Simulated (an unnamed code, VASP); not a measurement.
## PtS2: VASP beside the unnamed code

Wanted: the spread between two codes on one cell, functional and k mesh. The cell is taken from a series of runs on this material, whose earlier steps may have relaxed, scaled, displaced or heated it; both programs get it as it stands.

Program: the unnamed code. Level of theory: plane waves, with VASP 6.6.1 beside it; PBEsol. Results are calculated unless marked as measured.

**1. The starting structure**

The cell holds 3 atoms: 1 Pt and 2 S. Cell: a = 3.677 Å, b = 3.677 Å, c = 29.504 Å, α = 90.0°, β = 90.0°, γ = 120.0°. Vacuum lies along c.

**2. The unnamed code: zone-centre phonons, PBEsol, pair 1**

The unnamed code runs on its PAW soft_1 files.

Second derivatives magnify differences that forces hide, and they need a tight electronic threshold.

Contents of input.yaml:

```yaml
crystal:
  lattice:
    - [3.6772826325, 0.0, 0.0]
    - [-1.8386413162, 3.1846201767, 0.0]
    - [0.0, 0.0, 29.504]
  atoms:
    - { symbol: Pt, position: [0.0, 0.0, 0.3389370933] }
    - { symbol: S, position: [0.3333333333, 0.6666666667, 0.3774305348] }
    - { symbol: S, position: [0.6666666667, 0.3333333333, 0.3004436518] }
  periodic: [true, true, false]
kpoints:
  mp_grid: { grid: [9, 9, 1] }
hamiltonian:
  xc: pbesol
  pseudopotentials: { kind: paw, paw: { folder: soft_1 }, xc_functional: pbe }
scf:
  occupations: { method: fixed }
output:
  eigenvalues: true
phonons:
  method: dfpt
```

The run is started by

```sh
$ dft run input.yaml --threads 4 --pin off --max-ram 16384MiB --backend cpu --events-out ev --progress --plain --runs-dir out
```

Numbers of over 12 decimals in the logs are rounded to 6 here.

Output:

```text
Warning: crystal.symmetry: narrowed to the stabiliser of the run's FFT grids — unitary ops 12 → 6. A phonons.method: dfpt run fills in the rows of the dynamical matrix that it does not solve by its symmetry operations, which is exact only for operations that map its FFT grids onto themselves: filled in by any other, the frequencies could depend on the order in which like atoms are typed, or, by more than the grids' own error, on where the crystal sits among the grids' points. Excluded: 6 operations. The run can therefore solve more perturbations, solve them on more k-points, or both, and cost more. [rest of the remark cut]
Engine: dft, aarch64-unknown-linux-gnu
Pseudopotentials: kind: paw
Pseudopotential: Pt, paw, valence charge 18, recommended cutoff 420 eV (normal), soft_1/Pt.paw
Pseudopotential: S, paw, valence charge 6, recommended cutoff 420 eV (normal), soft_1/S.paw
Functional definition: PBEsol
  exchange = pbesol_x
  correlation = pbesol_c
Crystal: 3 atoms, lattice volume = 345.514 Å³
Basis set: ecut = 420 eV, 6759 PW (Γ), exchange–correlation on 50×50×400 points (8 copies of the dense FFT grid, shifted against one another)
Bands: 19, of which v1, the nominal top of the filled ones, is band 15 counted from 1 (14 counted from 0)
Symmetry: 12 space group operations
k-points: 25 of 81 (irreducible under 2 space group operations, time reversal used)
Non-local potential: Pt, projectors of the file, l = 0: 3, l = 1: 2, l = 2: 2, l = 3: 1
Non-local potential: S, projectors of the file, l = 0: 2, l = 1: 2, l = 2: 1
PAW form: soft (Blöchl's): semilocal exchange-correlation on the pseudo side does not see the compensation charge
PAW frozen core: Pt, regenerated for the run's functional, and the local potential with it (the file was generated under x = pbe(κ = 0.804, μ = 0.219515), c = pbe(β = 0.066725))
PAW frozen core: S, regenerated for the run's functional, and the local potential with it (the file was generated under x = pbe(κ = 0.804, μ = 0.219515), c = pbe(β = 0.066725))
PAW one-centre angular grid: Pt, 590 points (default); XC on 64 Gauss nodes
PAW one-centre angular grid: S, 110 points (default); XC on 64 Gauss nodes
Initial density: superposition of atomic densities (neutral atoms: chi_scale 0, normalization atom)
Initial wavefunctions: pseudopotential atomic-orbital guess
Functional: x = pbesol(κ = 0.804, μ = 0.123457), c = pbesol(β = 0.046)
SCF iter   1: F=—  HF=-14157.639753 eV  |F-HF|=—  |Δ(HF+E_count)|=         —  Δρ=4.09e-2  dr2=7.05e0  ethr=3.10e-3  ⟨swp⟩=7.7  Hψ=3110  notcnv=0  defer=47
preconditioner: auto → none  [insulator: Δε(μ)=1.719 eV  Ē_g=9.134 eV  n_scr=16 (ndim 8)  ℏωp=9.4 eV  f_vac=0.791  ε∞_Penn≈2.1]
SCF iter   2: F=—  HF=-14158.792778 eV  |F-HF|=—  |Δ(HF+E_count)|=    1.15e0  Δρ=4.25e-2  dr2=1.21e1  ethr=3.10e-3  ⟨swp⟩=5.2  Hψ=1833  notcnv=0  defer=50
SCF iter   3: F=—  HF=-14156.398364 eV  |F-HF|=—  |Δ(HF+E_count)|=    2.39e0  Δρ=1.22e-2  dr2=6.59e-1  ethr=3.10e-3  ⟨swp⟩=4.4  Hψ=1506  notcnv=0  defer=50
SCF iter   4: F=—  HF=-14156.283413 eV  |F-HF|=—  |Δ(HF+E_count)|=   1.15e-1  Δρ=3.95e-3  dr2=8.31e-2  ethr=2.20e-3  ⟨swp⟩=3.6  Hψ=1171  notcnv=0  defer=50
SCF iter   5: F=—  HF=-14156.266692 eV  |F-HF|=—  |Δ(HF+E_count)|=   1.67e-2  Δρ=1.37e-3  dr2=1.09e-2  ethr=2.77e-4  ⟨swp⟩=3.3  Hψ=1014  notcnv=0  defer=50
SCF iter   6: F=—  HF=-14156.264296 eV  |F-HF|=—  |Δ(HF+E_count)|=   2.40e-3  Δρ=1.71e-4  dr2=1.42e-4  ethr=3.64e-5  ⟨swp⟩=3.6  Hψ=963  notcnv=0  defer=50
SCF iter   7: F=—  HF=-14156.264280 eV  |F-HF|=—  |Δ(HF+E_count)|=   1.58e-5  Δρ=3.86e-5  dr2=2.63e-6  ethr=4.72e-7  ⟨swp⟩=4.0  Hψ=1328  notcnv=0  defer=50
SCF iter   8: F=—  HF=-14156.264254 eV  |F-HF|=—  |Δ(HF+E_count)|=   2.66e-5  Δρ=6.04e-6  dr2=1.05e-7  ethr=8.75e-9  ⟨swp⟩=3.7  Hψ=1115  notcnv=0  defer=50
SCF iter   9: F=—  HF=-14156.264254 eV  |F-HF|=—  |Δ(HF+E_count)|=   6.02e-9  Δρ=1.12e-6  dr2=2.62e-9  ethr=3.50e-10  ⟨swp⟩=3.4  Hψ=1078  notcnv=0  defer=50
SCF iter  10: F=—  HF=-14156.264254 eV  |F-HF|=—  |Δ(HF+E_count)|=  5.49e-10  Δρ=2.84e-7  dr2=2.41e-10  ethr=8.75e-12  ⟨swp⟩=3.7  Hψ=1117  notcnv=0  defer=50
SCF iter  11: F=-14156.264254 eV  HF=-14156.264254 eV  |F-HF|=1.46e-11  |Δ(HF+E_count)|=  1.82e-12  Δρ=5.78e-8  dr2=1.58e-11  ethr=1.00e-12  ⟨swp⟩=26.6  Hψ=5996  notcnv=0
SCF 1 converged in 11 iterations: F = -14156.264254 eV  dr2 = 1.58e-11
  greatest PAW one-centre occupation: 1.000 electrons in one spin orbital (limit 2), on the Pt atom at site 0 (counted from 0), in its partial waves of l = 0
DFPT response loops at Γ: preconditioner auto → none (the input reference at scf.mixing.eps_inf says where Resta's filter doesn't serve); β = 0.50; Broyden in place of MSR1
SCF converged after 11 iterations
Free energy (F): -14156.264254 eV
Harris-Foulkes:  -14156.264254 eV  (|F-HF|=1.46e-11)
Internal energy: -14156.264254 eV  (E = F + TS)
E sigma→0 (E₀):  -14156.264254 eV
Fermi energy:    -6.312230 eV
--- Per-component energies (eV) ---
  E_band       = -808.901925
  E_kinetic    = 802.922371
  E_local      = -46722.193496  (includes V_loc(G=0)·N_el)
  E_nonlocal   = 275.341552
  E_hartree    = 22803.697571
  E_xc         = -405.124822
  E_vxc        = -433.533138  (∫ρ·V_xc dr)
  E_paw        = -10529.753818  (= ΣΔE_a)
  E_vpaw       = -338.835034  (= ΣTr[D̂ρ^β])
  E_aug_tail   = 0.001131  (compensation charges beyond the density's cutoff)
  E_ewald      = 19618.434328
  E_core_change = 0.410930  (= ΣΔE_core)
  E_smearing   = -0.000000  (= −TS)
  E_closure    = -0.000000  (closes the sum)
  Σ components = -14156.264254   (vs F -14156.264254, Δ=0.00e0)
--- Band table (eV; the first three rows and the last of 25) ---
  k-point 0: bands = [... 11 lower, -6.9698, -6.9433, -6.8627, -6.8627, -3.2400, -3.2400, -1.0358, -0.7071]
  k-point 1: bands = [... 11 lower, -7.7548, -6.8253, -6.6979, -6.4503, -3.9068, -3.4347, -0.6543, -0.3057]
  k-point 2: bands = [... 11 lower, -8.3422, -6.9771, -6.6489, -6.3254, -4.7403, -3.6561, -0.3177, 0.1495]
  k-point 24: bands = [... 11 lower, -8.6735, -7.8587, -7.5494, -6.4645, -4.3893, -4.1458, 0.1744, 0.9510]
--- Phonons (Γ-DFPT): 6 representative perturbations + reference, on 25 of 81 k-points (Σ response iterations 31) ---
  ASR residual: 6.243e-5 → 0.000e0 eV/Å²; symmetrization residual: 1.124e-5 eV/Å²
  The last average, over the group as it would stand without the narrowing to the FFT grids, took up to 2.255e-6 eV/Å² of the zone centre's force constants
  ASR residual per site (eV/Å²): 4.31e-5 6.24e-5 5.74e-5
  Γ frequencies (cm⁻¹): 0.00 0.00 0.00 286.18 286.18 289.62 289.62 313.89 320.41
  non-analytic LO–TO correction: not included (Born effective charges unavailable; polar crystals: no LO–TO splitting at Γ)
```

Wall time 35 s (4 threads of Arm Neoverse V2, shared host); peak memory 1 GiB.

Reading the cycles: dr2 is the Hartree energy of the density residual (eV), the measure of convergence; HF is the Harris–Foulkes estimate of the energy, which meets the free energy F at convergence.

(Continued in part 2 of 3.)

[Lines on the potential files, build, host, timing and source positions are cut from VASP's logs without a mark.]

[Logs are printed without paths, hosts, clocks, repeated set-up lines and the standing remarks that a program may print on its own settings, such as how far it seeks lower states.]

[Hosts, paths, dates, database ids (printed as entryN), source tags and the programs' standing remarks are cut or masked in the printed files.]

[VASP runs that did not converge can be left out without a line of their own.]
